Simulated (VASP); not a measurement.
**Mg2ZnO3: single point with PBEsol+D4+U**

Crystal: Mg2ZnO3.

```xyz
6
Lattice="3.0330 0.0000 0.0000 -1.5165 2.6267 0.0000 0.0000 0.0000 7.4033" Properties=species:S:1:pos:R:3 pbc="T T T"
Mg    0.0000    1.7511    4.9291
Mg    1.5165    0.8756    2.4742
Zn    0.0000    0.0000    0.0000
O     0.0000    1.7511    1.2780
O     1.5165    0.8756    6.1254
O     0.0000    0.0000    3.7017
```

```
Program                : VASP 6.6.1
Task                   : single point
Functional             : PBEsol
Dispersion             : D4
Potentials or basis    : VASP PAW PBE potentials, release 64 (Mg_sv, Zn, O)
Cutoff                 : 600 eV
k mesh                 : 7 × 7 × 3
Occupations            : gaussian, width 0.01 eV
Spin                   : no spin polarisation
Hubbard terms          : Zn d U = 2.0 eV
Dipole correction      : no
Further INCAR settings : ALGO = Normal; EDIFF = 1e-06; NBANDS = 34
```

```yaml
Pressure: -8.7 GPa
Largest_force: 0.287 eV/Å
Band_gap_on_the_k_mesh: 2.94 eV (least direct gap 3.03 eV)
Dispersion_energy_per_atom: -0.110 eV
```

Forces in eV/Å, atoms in the order of the input:
```
Mg   0.000  0.000  0.024
Mg   0.000  0.000 -0.024
Zn   0.000  0.000  0.000
O    0.000  0.000 -0.287
O    0.000  0.000  0.287
O    0.000  0.000  0.000
```

Stress tensor (GPa, compression positive):
```
-8.66  0.00  0.00
 0.00 -8.66  0.00
 0.00  0.00 -8.76
```

Levels at points of the mesh, in eV from the valence-band top:
```csv
k point,band 22,band 23,band 24,band 25,band 26,band 27,band 28,band 29
"(0.00, 0.00, 0.00)",-0.32,-0.32,-0.09,-0.09,2.94,6.34,6.61,11.20
```

Eigenvalues of the final occupation matrices:
| site | spin | trace | eigenvalues |
| --- | --- | --- | --- |
| site 3 d | 1 | 4.98 | 0.98 0.98 0.98 1.01 1.01 |
| site 3 d | 2 | 4.98 | 0.98 0.98 0.98 1.01 1.01 |

Wall time 33 s on 1 thread of Intel(R) Xeon(R) Platinum 8488C (Sapphire Rapids) (shared host), peak memory 0.2 GiB.

Caveat: the cutoff is under 1.25 times the usual one of these potentials, so pressure, stress and relaxed cells hold a basis-set (Pulay) error; the cell stands under tension; the PAW data sets were made with another functional, which shifts forces and pressure a little; an odd mesh through Γ misses points on the zone boundary, where band edges can lie.

A second look at the settings:

There is a fault in the input of the VASP run above. ENCUT = 600 eV leaves little margin over the default cutoff (ENMAX) of the Mg_sv potential. An incomplete basis shows most in the stress, where it acts as a false pressure (Pulay stress), and so also in a relaxed cell. The usual choice for stresses is about 1.3 times the largest ENMAX.

So the calculation was run again with this line in the INCAR, and nothing else changed:

```
ENCUT = 650
```

|  | first run | second run |
| --- | --- | --- |
| pressure (GPa) | -8.69 | -8.94 |
| gap on the k mesh (eV) | 2.94 | 2.94 |
| largest force on an atom (eV/Å) | 0.287 | 0.284 |

With the change the pressure falls by 0.25 GPa. As far as this setting goes, the second run's values are the better ones. The other settings and the input cell are as before, and weren't tested.

Both runs used VASP 6.6.1, the later one in a build with local bug fixes that don't change this comparison. The second took 27 s on one core of an Intel Xeon 6975P-C, on a shared host.

The run was launched with:

```sh
cat potpaw_PBE.64/Mg_sv/POTCAR potpaw_PBE.64/Zn/POTCAR potpaw_PBE.64/O/POTCAR > POTCAR
mpirun -np 1 vasp_std > vasp.out
```
